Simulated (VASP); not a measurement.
Input of a VASP 6.6.1 run:

File INCAR:

```
PREC     = Accurate       # precision mode
ENCUT    = 600            # plane-wave cutoff, eV
EDIFF    = 1E-6           # SCF threshold, eV
ISMEAR   = 0              # smearing method
SIGMA    = 0.1            # smearing width, eV
LREAL    = F              # projectors in reciprocal space
LASPH    = T              # aspherical terms in the spheres
NELM     = 60             # most SCF steps
ALGO     = Normal         # electronic algorithm
ISIF     = 3              # what is computed and relaxed
LWAVE    = F              # write WAVECAR
LCHARG   = F              # write CHGCAR
GGA      = PE             # functional
IBRION   = 2              # ionic algorithm
NSW      = 90             # ionic steps
EDIFFG   = -0.04          # ionic threshold
```

Contents of KPOINTS:

```
regular mesh
0
Gamma
  6 6 4
```

Contents of POSCAR:

```
Si3As
1.0
    3.2833407800      0.0000000000      0.0000000000
    0.0000000000      3.2833407800      0.0000000000
    0.0000000000      0.0000000000      6.3406148700
Si As
3 1
Direct
    0.5000000000      0.5000000000      0.2365449100
    0.5000000000      0.5000000000      0.7634550900
    0.0000000000      0.0000000000      0.5000000000
    0.0000000000      0.0000000000      0.0000000000
```

Potentials or basis: VASP PAW PBE potentials, release 64 (Si, As).

The run is started by

```sh
$ cat potpaw_PBE.64/Si/POTCAR potpaw_PBE.64/As/POTCAR > POTCAR
$ mpirun -np 1 vasp_std > vasp.out
```

Estimate the relaxed cell.

a = 3.300 Å, b = 3.300 Å, c = 5.859 Å, α = 90.00°, β = 90.00°, γ = 90.00°.

Estimate the relaxed volume.

15.95 Å³/atom.

Step by step:
| step | energy change (eV) | largest force (eV/Å) | pressure (GPa) | volume (Å³) |
| --- | --- | --- | --- | --- |
| 1 | 0.0000 | 0.3455 | -4.47 | 68.35 |
| 2 | -0.0951 | 0.4572 | -0.03 | 63.74 |
| 3 | -0.0970 | 0.5015 | 0.87 | 63.02 |
| 4 | -0.1239 | 0.4309 | 0.77 | 62.93 |
| 5 | -0.1867 | 0.4715 | 0.98 | 62.67 |
| 6 | -0.1866 | 0.5606 | 3.51 | 62.06 |
| 7 | -0.2015 | 0.4336 | 1.20 | 62.53 |
| 8 | -0.2335 | 0.1678 | 1.97 | 62.30 |
| 9 | -0.2234 | 0.0090 | -3.01 | 66.38 |
| 10 | -0.2474 | 0.0905 | -0.36 | 63.99 |
| 11 | -0.2474 | 0.0921 | -0.32 | 63.96 |
| 12 | -0.2490 | 0.0085 | -0.04 | 63.81 |

Caveat: the highest band isn't always empty, so the run may have too few bands.

Run time: the PBE cell relaxation behind this (4 atoms in its input) took 5.6 min on one MPI rank of Intel Xeon 8259CL. The host was shared, so the time is rough.

Follow-up:

The output of the VASP run above holds a warning:

```
Your highest band is occupied at some k-points! Unless you are
performing a calculation for an insulator or semiconductor, without
unoccupied bands, you have included TOO FEW BANDS!! Please increase
the parameter NBANDS in file INCAR to ensure that the highest band
is unoccupied at all k-points. It is always recommended to include
a few unoccupied bands to accelerate the convergence of
molecular-dynamics runs (even for insulators or semiconductors),
since the presence of unoccupied bands improves wavefunction
prediction and helps to suppress 'band-crossings'.
```

With 12 bands the highest one wasn't always empty. A run without an empty band can't tell whether further states should be occupied, and if they should, its results are off.

The run was repeated with this line in the INCAR, all else as before:

```
NBANDS = 18
```

The warning no longer appears.

|  | first run | second run |
| --- | --- | --- |
| relaxed volume per atom (Å³) | 15.95 | 15.95 |
| relaxed length of the first cell vector (Å) | 3.300 | 3.300 |
| relaxed length of the third cell vector (Å) | 5.859 | 5.859 |

Here the values hardly move, which could only be known by checking.

Both runs used VASP 6.6.1, the later one in a build with local bug fixes. The second took 129 s on one core of an Intel Xeon 6975P-C, on a shared host.
